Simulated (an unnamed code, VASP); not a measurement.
# GaAs in two plane-wave programs

Aim: how closely do two programs agree when they are given the same cell, functional and k mesh?

Program: the unnamed code. Level of theory: plane waves, with VASP 6.6.1 beside it; zone-centre phonons at PBE. Results are calculated unless marked as measured.

**1. The structure**

The structure is cubic, space group F-43m (No. 216). Conventional cell: a = 5.747 Å, b = 5.747 Å, c = 5.747 Å, α = 90.00°, β = 90.00°, γ = 90.00°. Nearest to As lie 4 Ga at 2.49 Å. Nearest to Ga lie 4 As at 2.49 Å. Farther neighbours are not listed.

Structure file:

```cif
data_structure
_symmetry_space_group_name_H-M 'P 1'
_symmetry_Int_Tables_number 1
_cell_length_a 4.0637
_cell_length_b 4.0637
_cell_length_c 4.0637
_cell_angle_alpha 60.000
_cell_angle_beta 60.000
_cell_angle_gamma 60.000
_cell_volume 47.45
loop_
_atom_site_label
_atom_site_type_symbol
_atom_site_fract_x
_atom_site_fract_y
_atom_site_fract_z
_atom_site_occupancy
As1 As 0.75000 0.75000 0.75000 1
Ga2 Ga 0.00000 0.00000 0.00000 1
```

**2. VASP: zone-centre phonons, PBE**

Second derivatives magnify differences that forces hide, and they need a tight electronic threshold.

Lines of VASP's logs that name or quote its potential files are left out.

Input file INCAR:

```
SYSTEM = GaAs
PREC = Accurate
ENCUT = 450
EDIFF = 1E-08
NELM = 100
ISMEAR = 0
SIGMA = 0.03
LREAL = .FALSE.
ALGO = Normal
GGA = PE
NBANDS = 15
LORBIT = 11
LWAVE = .FALSE.
LCHARG = .FALSE.
KPAR = 2
IBRION = 8
LEPSILON = .TRUE.
ISIF = 2
```

Input file POSCAR:

```
GaAs
1.0
    0.0000000000      2.8735033189      2.8735033189
    2.8735033189      0.0000000000      2.8735033189
    2.8735033189      2.8735033189      0.0000000000
As Ga
1 1
Direct
    0.7500000000      0.7500000000      0.7500000000
    0.0000000000      0.0000000000      0.0000000000
```

Input file KPOINTS:

```
Automatic mesh
0
Gamma
6 6 6
0 0 0
```

PAW data sets: As and Ga_d (PBE family, release 64).

Command:

```bash
> mpirun -np 2 vasp_std
```

Numbers of over 12 decimals in the logs are rounded to 6 here.

What it wrote:

```text
[banner, memory and clock lines left out]
running    2 mpi-ranks, on    1 nodes
 distrk:  each k-point on    1 cores,    2 groups
 distr:  one band on    1 cores,    1 groups

 POSCAR found type information on POSCAR AsGa
 POSCAR found :  2 types and       2 ions
 LDA part: xc-table for (Slater+PW92), standard interpolation
 POSCAR, INCAR and KPOINTS ok, starting setup
 FFT: planning ... GRIDC
 FFT: planning ... GRID_SOFT
 FFT: planning ... GRID
 WAVECAR not read
 entering main loop
       N       E                     dE             d eps       ncg     rms          rms(c)
DAV:   1     0.773532678855E+02    0.77353E+02   -0.84333E+03   496   0.147E+03
DAV:   2    -0.230382875994E+01   -0.79657E+02   -0.76894E+02   557   0.292E+02
DAV:   3    -0.832171175057E+01   -0.60179E+01   -0.59985E+01   592   0.669E+01
DAV:   4    -0.840406819060E+01   -0.82356E-01   -0.82349E-01   600   0.876E+00
DAV:   5    -0.840524733685E+01   -0.11791E-02   -0.11791E-02   622   0.972E-01    0.277E+00
DAV:   6    -0.826303586143E+01    0.14221E+00   -0.22721E-01   762   0.800E+00    0.166E+00
DAV:   7    -0.824593151264E+01    0.17104E-01   -0.61045E-02   601   0.179E+00    0.560E-01
DAV:   8    -0.824691200061E+01   -0.98049E-03   -0.10235E-02   592   0.120E+00    0.922E-02
DAV:   9    -0.824732138795E+01   -0.40939E-03   -0.97755E-04   550   0.412E-01    0.531E-02
DAV:  10    -0.824739428263E+01   -0.72895E-04   -0.71650E-05   614   0.812E-02    0.290E-02
DAV:  11    -0.824745120933E+01   -0.56927E-04   -0.83531E-05   522   0.706E-02    0.371E-03
DAV:  12    -0.824745156470E+01   -0.35537E-06   -0.13679E-06   634   0.156E-02    0.150E-03
DAV:  13    -0.824745198814E+01   -0.42344E-06   -0.57368E-07   557   0.563E-03    0.630E-04
DAV:  14    -0.824745198485E+01    0.32965E-08   -0.12104E-08   500   0.134E-03
   1 F= -.82474520E+01 E0= -.82474517E+01  d E =-.489269E-06
 Linear response reoptimize wavefunctions to high precision
DAV:   1    -0.824745201611E+01   -0.31258E-07   -0.44867E-09   571   0.580E-04
DAV:   2    -0.824745201615E+01   -0.40927E-10   -0.10726E-10   373   0.796E-05
 Linear response G [H, r] |phi>, progress :
  Direction:   1
       N       E                     dE             d eps       ncg     rms
RMM:   1    -0.412575048924E+02   -0.41258E+02    0.24794E+02   572   0.220E+02
RMM:   2    -0.589460001276E+02   -0.17688E+02   -0.34693E+01   973   0.339E+01
RMM:   3    -0.602944050660E+02   -0.13484E+01   -0.25493E+00   940   0.806E+00
RMM:   4    -0.603555068656E+02   -0.61102E-01   -0.19093E-01  1014   0.248E+00
RMM:   5    -0.603585008415E+02   -0.29940E-02   -0.17082E-02  1008   0.629E-01
RMM:   6    -0.603587719845E+02   -0.27114E-03   -0.18799E-03  1047   0.195E-01
RMM:   7    -0.603587565252E+02    0.15459E-04   -0.33721E-04  1054   0.667E-02
RMM:   8    -0.603587543668E+02    0.21584E-05   -0.10665E-04  1068   0.258E-02
RMM:   9    -0.603587494259E+02    0.49409E-05   -0.32496E-05  1050   0.126E-02
RMM:  10    -0.603587515150E+02   -0.20891E-05   -0.49593E-05  1020   0.773E-03
RMM:  11    -0.603587504685E+02    0.10465E-05   -0.37958E-05   895   0.594E-03
RMM:  12    -0.603587517560E+02   -0.12874E-05   -0.50494E-05   780   0.526E-03
RMM:  13    -0.603587499249E+02    0.18311E-05   -0.32518E-05   662   0.496E-03
RMM:  14    -0.603587515189E+02   -0.15940E-05   -0.47983E-05   612   0.478E-03
RMM:  15    -0.603587511159E+02    0.40299E-06   -0.44505E-05   594   0.456E-03
RMM:  16    -0.603587515579E+02   -0.44199E-06   -0.48427E-05   579   0.460E-03
 Linear response G [H, r] |phi>, progress :
  Direction:   2
       N       E                     dE             d eps       ncg     rms
RMM:   1    -0.408053187749E+02   -0.40805E+02    0.21843E+02   578   0.220E+02
RMM:   2    -0.596403330314E+02   -0.18835E+02   -0.26761E+01   975   0.327E+01
RMM:   3    -0.614784494283E+02   -0.18381E+01   -0.21076E+00   937   0.786E+00
RMM:   4    -0.615300829395E+02   -0.51634E-01   -0.17723E-01  1002   0.246E+00
RMM:   5    -0.615332051573E+02   -0.31222E-02   -0.14968E-02  1010   0.620E-01
RMM:   6    -0.615334393002E+02   -0.23414E-03   -0.13510E-03  1030   0.186E-01
RMM:   7    -0.615334408960E+02   -0.15958E-05   -0.32771E-04  1057   0.655E-02
RMM:   8    -0.615334336726E+02    0.72234E-05   -0.53671E-05  1066   0.244E-02
RMM:   9    -0.615334312058E+02    0.24668E-05   -0.79414E-06  1055   0.109E-02
RMM:  10    -0.615334337769E+02   -0.25711E-05   -0.30410E-05  1020   0.661E-03
RMM:  11    -0.615334354880E+02   -0.17111E-05   -0.47137E-05   889   0.481E-03
RMM:  12    -0.615334345887E+02    0.89934E-06   -0.37755E-05   797   0.438E-03
RMM:  13    -0.615334357842E+02   -0.11955E-05   -0.50123E-05   673   0.385E-03
RMM:  14    -0.615334352012E+02    0.58303E-06   -0.44082E-05   618   0.391E-03
RMM:  15    -0.615334354745E+02   -0.27336E-06   -0.46776E-05   582   0.374E-03
RMM:  16    -0.615334355655E+02   -0.90956E-07   -0.47744E-05   559   0.373E-03
 Linear response G [H, r] |phi>, progress :
  Direction:   3
[...]
RMM:   5    -0.167729340808E+03   -0.45400E-03    0.43257E-05  1004   0.329E-02
RMM:   6    -0.167729366095E+03   -0.25287E-04   -0.16292E-04  1009   0.103E-02
RMM:   7    -0.167729350453E+03    0.15642E-04   -0.13939E-06  1015   0.334E-03
RMM:   8    -0.167729350283E+03    0.17005E-06    0.65869E-07   959   0.118E-03
[...]
dielectric tensor                  component  1 :  1241.940     7.104     1.828
 Linear response to external field, progress :
  Direction:   2
       N       E                     dE             d eps       ncg     rms          rms(c)
RMM:   1    -0.325825513140E+01   -0.32583E+01    0.26742E+00  1520   0.845E+00
RMM:   2    -0.165737752354E+03   -0.16248E+03    0.14739E+01  2642   0.194E+00    0.140E+01
RMM:   3    -0.164430991458E+03    0.13068E+01   -0.21931E+00  2683   0.745E+00    0.751E+00
RMM:   4    -0.166195212573E+03   -0.17642E+01   -0.20281E+00  2792   0.723E+00    0.113E+00
RMM:   5    -0.166929371621E+03   -0.73416E+00   -0.10511E-01  2798   0.215E+00    0.234E-01
RMM:   6    -0.167154101173E+03   -0.22473E+00   -0.74890E-03  2813   0.589E-01    0.850E-02
RMM:   7    -0.167186550246E+03   -0.32449E-01   -0.75499E-04  2681   0.218E-01    0.227E-02
RMM:   8    -0.167196500811E+03   -0.99506E-02   -0.23425E-04  2897   0.674E-02    0.725E-03
RMM:   9    -0.167198420377E+03   -0.19196E-02    0.11639E-04  2748   0.259E-02    0.120E-03
RMM:  10    -0.167199317963E+03   -0.89759E-03    0.46444E-05  2790   0.968E-03    0.771E-04
RMM:  11    -0.167198886808E+03    0.43116E-03   -0.71717E-06  2814   0.408E-03    0.263E-04
RMM:  12    -0.167198936502E+03   -0.49694E-04    0.10018E-06  2846   0.144E-03    0.107E-04
RMM:  13    -0.167198993670E+03   -0.57168E-04    0.12101E-06  2831   0.581E-04    0.329E-05
RMM:  14    -0.167198973905E+03    0.19766E-04   -0.49814E-07  2478   0.261E-04    0.510E-06
 change of polarisation eV/A/(eV/A) component  2 :     1.882   325.424     0.450
 dielectric tensor                  component  2 :     7.178  1241.940     1.715
 Linear response to external field, progress :
  Direction:   3
       N       E                     dE             d eps       ncg     rms          rms(c)
RMM:   1    -0.325726129298E+01   -0.32573E+01    0.26841E+00  1520   0.842E+00
RMM:   2    -0.165736066683E+03   -0.16248E+03    0.14756E+01  2646   0.194E+00    0.140E+01
RMM:   3    -0.164430614124E+03    0.13055E+01   -0.21880E+00  2684   0.745E+00    0.751E+00
RMM:   4    -0.166195539236E+03   -0.17649E+01   -0.20299E+00  2787   0.723E+00    0.113E+00
RMM:   5    -0.166929637403E+03   -0.73410E+00   -0.10589E-01  2798   0.215E+00    0.234E-01
RMM:   6    -0.167154024877E+03   -0.22439E+00   -0.76187E-03  2814   0.591E-01    0.850E-02
RMM:   7    -0.167186530336E+03   -0.32505E-01   -0.79636E-04  2679   0.218E-01    0.227E-02
RMM:   8    -0.167196459913E+03   -0.99296E-02   -0.26232E-04  2898   0.671E-02    0.726E-03
RMM:   9    -0.167198430753E+03   -0.19708E-02    0.10462E-04  2752   0.259E-02    0.120E-03
RMM:  10    -0.167199324238E+03   -0.89349E-03    0.55515E-05  2808   0.960E-03    0.773E-04
RMM:  11    -0.167198819144E+03    0.50509E-03   -0.40055E-06  2802   0.408E-03    0.305E-04
RMM:  12    -0.167198941850E+03   -0.12271E-03   -0.40607E-06  2879   0.145E-03    0.916E-05
RMM:  13    -0.167198984693E+03   -0.42844E-04   -0.13753E-06  2839   0.579E-04    0.306E-05
RMM:  14    -0.167198969361E+03    0.15332E-04    0.44088E-07  2435   0.258E-04    0.523E-06
 change of polarisation eV/A/(eV/A) component  3 :     1.523     0.819   325.424
 dielectric tensor                  component  3 :     5.809     3.123  1241.940
 Linear response DOF=           2
 Linear response progress:
  Degree of freedom:   1/  2
       N       E                     dE             d eps       ncg     rms          rms(c)
RMM:   1    -0.440482316691E-01   -0.44048E-01    0.66162E-02  2940   0.142E+00
RMM:   2    -0.435855643171E-01    0.46267E-03   -0.38580E-03  2462   0.351E-01    0.797E-02
RMM:   3    -0.435707359076E-01    0.14828E-04   -0.33659E-04  2750   0.111E-01    0.452E-02
RMM:   4    -0.437987944782E-01   -0.22806E-03   -0.11959E-04  2717   0.529E-02    0.431E-03
RMM:   5    -0.438045485112E-01   -0.57540E-05   -0.11667E-05  2799   0.152E-02    0.237E-03
RMM:   6    -0.437929199718E-01    0.11629E-04    0.25809E-07  2699   0.504E-03    0.488E-04
RMM:   7    -0.437922593867E-01    0.66059E-06    0.13541E-07  2743   0.173E-03    0.148E-04
RMM:   8    -0.437921348295E-01    0.12456E-06   -0.63321E-08  2683   0.727E-04    0.543E-05
RMM:   9    -0.437920878062E-01    0.47023E-07   -0.63304E-08  2693   0.272E-04    0.889E-06
RMM:  10    -0.437920347133E-01    0.53093E-07   -0.30722E-09  2750   0.987E-05    0.292E-06
RMM:  11    -0.437920434860E-01   -0.87727E-08   -0.11670E-09  2776   0.361E-05    0.114E-06
 first order change of Fermi-energy   0.42498E-03
 force on displaced ion       1 direction 1 :  -8.548   0.000   0.000
 Born effective charge ion    1 direction 1 :  -5.185   0.000   0.000
 Linear response progress:
  Degree of freedom:   2/  2
       N       E                     dE             d eps       ncg     rms          rms(c)
RMM:   1    -0.164470947083E+00   -0.16447E+00    0.68576E-02  1746   0.790E+00
RMM:   2    -0.163488002582E+00    0.98294E-03   -0.25662E-02  2562   0.128E+00    0.409E-02
RMM:   3    -0.163525151087E+00   -0.37149E-04   -0.36372E-03  2697   0.372E-01    0.264E-02
[... 3 lines left out ...]
RMM:   7    -0.163206244667E+00   -0.75821E-05    0.12269E-05  2826   0.678E-03    0.283E-04
RMM:   8    -0.163208972222E+00   -0.27276E-05    0.22134E-06  2758   0.291E-03    0.744E-05
RMM:   9    -0.163210333559E+00   -0.13613E-05   -0.45458E-06  2812   0.129E-03    0.208E-05
RMM:  10    -0.163209865420E+00    0.46814E-06    0.10105E-06  2796   0.623E-04    0.890E-06
RMM:  11    -0.163209870492E+00   -0.50720E-08    0.12339E-06  2743   0.304E-04    0.394E-06
RMM:  12    -0.163210016433E+00   -0.14594E-06   -0.43135E-07  2887   0.143E-04    0.299E-06
RMM:  13    -0.163210002242E+00    0.14191E-07   -0.94945E-08  2844   0.656E-05    0.179E-06
RMM:  14    -0.163210044556E+00   -0.42314E-07   -0.29684E-07  2736   0.354E-05    0.618E-07
RMM:  15    -0.163210012206E+00    0.32350E-07    0.62667E-08  2730   0.168E-05    0.342E-07
RMM:  16    -0.163210037831E+00   -0.25624E-07   -0.16173E-07  2391   0.914E-06    0.717E-08
 first order change of Fermi-energy   0.12344E-04
 force on displaced ion       2 direction 1 :  -8.638   0.000   0.000
 Born effective charge ion    2 direction 1 :   3.319   0.000   0.000
 Born effective charges drift removed
 Linear response finished
```

Hardware: 2 MPI ranks of Intel Xeon 6975P-C (Granite Rapids), shared host.

OUTCAR, selected parts (step 2):

```text
ion  position               nearest neighbor table
   1  0.750  0.750  0.750-   2 2.49   2 2.49   2 2.49   2 2.49
   2  0.000  0.000  0.000-   1 2.49   1 2.49   1 2.49   1 2.49

  LATTYP: Found a face centered cubic cell.
 ALAT       =     5.7470066378

 Subroutine GETGRP returns: Found 24 space group operations
 (whereof 24 operations were pure point group operations)

The static configuration has the point symmetry T_d .

 Found     16 irreducible k-points:

   k-points           NKPTS =     16   k-points in BZ     NKDIM =     16   number of bands    NBANDS=     15

   dimension x,y,z NGX =    28 NGY =   28 NGZ =   28
   dimension x,y,z NGXF=    56 NGYF=   56 NGZF=   56

   ENCUT  =  450.0 eV  33.07 Ry    5.75 a.u.   7.03  7.03  7.03*2*pi/ulx,y,z

   NELECT =      18.0000    total number of electrons

 k-points in reciprocal lattice and weights: Automatic mesh
   0.00000000  0.00000000  0.00000000       0.005
   0.16666667  0.00000000  0.00000000       0.037
   0.33333333  0.00000000  0.00000000       0.037
   0.50000000  0.00000000  0.00000000       0.019
   0.16666667  0.16666667  0.00000000       0.028
   0.33333333  0.16666667  0.00000000       0.111
   0.50000000  0.16666667  0.00000000       0.111
  -0.33333333  0.16666667  0.00000000       0.111
  -0.16666667  0.16666667  0.00000000       0.056
[...]
-0.33333333  0.33333333  0.16666667       0.111
  -0.33333333  0.50000000  0.16666667       0.056

 average (electrostatic) potential at core
       1 -50.7199       2 -66.7865

  Total        0.0017089      0.0017089      0.0017089     -0.0000000      0.0000000      0.0000000
  in kB        0.0576968      0.0576968      0.0576968     -0.0000000      0.0000000      0.0000000
  external PRESSURE =       0.0576968 kB  Pullay stress =       0.0000000 kB

  energy-cutoff  :      450.00
  volume of cell :       47.45
      direct lattice vectors                 reciprocal lattice vectors
     0.000000000  2.873503319  2.873503319    -0.174003627  0.174003627  0.174003627
     2.873503319  0.000000000  2.873503319     0.174003627 -0.174003627  0.174003627
     2.873503319  2.873503319  0.000000000     0.174003627  0.174003627 -0.174003627

 POSITION                                       TOTAL-FORCE (eV/Angst)
 -----------------------------------------------------------------------------------
      4.31025      4.31025      4.31025         0.000000     -0.000000     -0.000000
      0.00000      0.00000      0.00000        -0.000000      0.000000      0.000000
 -----------------------------------------------------------------------------------
    total drift:                               -0.000003     -0.000003     -0.000003

 MACROSCOPIC STATIC DIELECTRIC TENSOR (including local field effects in DFT)
 ------------------------------------------------------
        1241.939595    -0.000000    -0.000000
           0.000000  1241.939595    -0.000000
           0.000000     0.000000  1241.939595
 ------------------------------------------------------

 PIEZOELECTRIC TENSOR (including local field effects)  for field in x, y, z        (C/m^2)
          XX          YY          ZZ          XY          YZ          ZX
  --------------------------------------------------------------------------------
  x     0.00000    -0.00000    -0.00000     0.00000     5.90947     0.00000
  y     0.00000     0.00000     0.00000     0.00000     0.00000     5.90947
  z     0.00000     0.00000     0.00000     5.90947     0.00000     0.00000

 BORN EFFECTIVE CHARGES (including local field effects) (in |e|, cummulative output)
 ---------------------------------------------------------------------------------
 ion    1
    1    -4.26219     0.00000     0.00000
    2     0.00000    -4.26219    -0.00000
    3     0.00000    -0.00000    -4.26219
 ion    2
    1     4.26219    -0.00000    -0.00000
    2    -0.00000     4.26219     0.00000
    3    -0.00000     0.00000     4.26219

 Eigenvectors and eigenvalues of the dynamical matrix
 ----------------------------------------------------

   1 f  =    7.626464 THz    47.918488 2PiTHz  254.391463 cm-1    31.540507 meV
             X         Y         Z           dx          dy          dz
      4.310255  4.310255  4.310255     0.000000    0.692390    0.000000
      0.000000  0.000000  0.000000     0.000000   -0.721524    0.000000

   2 f  =    7.626464 THz    47.918488 2PiTHz  254.391463 cm-1    31.540507 meV
             X         Y         Z           dx          dy          dz
      4.310255  4.310255  4.310255    -0.692390    0.000000    0.000000
      0.000000  0.000000  0.000000     0.721524    0.000000    0.000000

   3 f  =    7.626464 THz    47.918488 2PiTHz  254.391463 cm-1    31.540507 meV
             X         Y         Z           dx          dy          dz
      4.310255  4.310255  4.310255     0.000000    0.000000   -0.692390
      0.000000  0.000000  0.000000     0.000000    0.000000    0.721524

   4 f/i=    0.020034 THz     0.125878 2PiTHz    0.668264 cm-1     0.082854 meV
             X         Y         Z           dx          dy          dz
      4.310255  4.310255  4.310255     0.721524    0.000000    0.000000
      0.000000  0.000000  0.000000     0.692390    0.000000    0.000000

   5 f/i=    0.020034 THz     0.125878 2PiTHz    0.668264 cm-1     0.082854 meV
             X         Y         Z           dx          dy          dz
      4.310255  4.310255  4.310255     0.000000   -0.721524    0.000000
      0.000000  0.000000  0.000000     0.000000   -0.692390    0.000000

   6 f/i=    0.020034 THz     0.125878 2PiTHz    0.668264 cm-1     0.082854 meV
             X         Y         Z           dx          dy          dz
      4.310255  4.310255  4.310255     0.000000    0.000000    0.721524
      0.000000  0.000000  0.000000     0.000000    0.000000    0.692390

 MACROSCOPIC STATIC DIELECTRIC TENSOR IONIC CONTRIBUTION
 ------------------------------------------------------
           8.061557    -0.000000     0.000000
          -0.000000     8.061557    -0.000000
           0.000000    -0.000000     8.061557
 ------------------------------------------------------

 ELASTIC MODULI CONTR FROM IONIC RELAXATION (kBar)
 Direction    XX          YY          ZZ          XY          YZ          ZX
 --------------------------------------------------------------------------------
 XX          -0.0000     -0.0000      0.0000     -0.0000      0.0000      0.0000
 YY          -0.0000     -0.0000     -0.0000     -0.0000     -0.0000      0.0000
 ZZ           0.0000     -0.0000     -0.0000      0.0000     -0.0000      0.0000
 XY          -0.0000     -0.0000      0.0000   -132.3068     -0.0000      0.0000
 YZ           0.0000     -0.0000     -0.0000     -0.0000   -132.3068      0.0000
 ZX           0.0000      0.0000      0.0000      0.0000      0.0000   -132.3068
 --------------------------------------------------------------------------------

 PIEZOELECTRIC TENSOR IONIC CONTR  for field in x, y, z        (C/m^2)
          XX          YY          ZZ          XY          YZ          ZX
  --------------------------------------------------------------------------------
  x     0.00000    -0.00000    -0.00000    -0.00000    -0.97179     0.00000
  y     0.00000     0.00000     0.00000     0.00000     0.00000    -0.97179
  z    -0.00000    -0.00000     0.00000    -0.97179    -0.00000     0.00000
```

With a direct gap this small, the dielectric response converges slowly with the mesh, so tensor and charges are uncertain; a mesh that holds the point of the least gap tends to give too large a tensor.

**A fault in the set-up: too coarse a k mesh for the dielectric tensor**

The dielectric tensor of VASP's phonon run in step 2 comes from a 6×6×6 mesh. It converges far more slowly with the k mesh than the energy does, because the transitions with the least energy weigh most and often lie in a small part of the zone. VASP doesn't warn of that, so only denser meshes can show it.

The rerun has a denser mesh (without the modes, to save time). Changes to INCAR:

```diff
-KPAR = 2
-IBRION = 8
```

KPOINTS:

```
Automatic mesh
0
Gamma
48 48 48
0 0 0
```

VASP rounds the bands to 16 for these ranks. The runs side by side:

| run | k mesh | ε∞ xx | Born charge xx of the first As (e) | Born charge xx of the first Ga (e) |
| --- | --- | --- | --- | --- |
| first run | 6×6×6 | 1241.940 | -4.262 | 4.262 |
| the same again | 6×6×6 | 1241.946 | -4.262 | 4.262 |
| test | 9×9×9 | 364.340 | -2.775 | 2.775 |
| test | 12×12×12 | 161.116 | -2.431 | 2.431 |
| test | 18×18×18 | 57.966 | -2.266 | 2.266 |
| test | 24×24×24 | 33.104 | -2.229 | 2.229 |
| test | 36×36×36 | 20.563 | -2.212 | 2.212 |
| rerun | 48×48×48 | 17.642 | -2.208 | 2.208 |

The series hasn't fully settled: in its last step ε∞ xx goes from 20.563 to 17.642 (-14.2 %), so the rerun is still uncertain by at least that much. The first run was on 2 MPI ranks of Intel Xeon 6975P-C (Granite Rapids), shared host. The new runs used another build of VASP 6.6.1, and the rerun was on 8 MPI ranks of AMD EPYC (Zen 4) in a virtual machine, shared host.

ε∞ xx goes from 1241.940 to 17.642 (-98.6 %), the Born charge xx of the first As goes from -4.262 to -2.208 e (-48.2 %) and the Born charge xx of the first Ga goes from 4.262 to 2.208 e (-48.2 %). These values supersede the first ones. Other numbers and conclusions above still rest on the first settings, and may be off too.

[end of part 1 of 2]

[Lines on the potential files, build, host, timing and source positions are cut from VASP's logs without a mark.]

[Logs are printed without paths, hosts, clocks, repeated set-up lines and the standing remarks that a program may print on its own settings, such as how far it seeks lower states.]

[Hosts, paths, dates, database ids (printed as entryN), source tags and the programs' standing remarks are cut or masked in the printed files.]
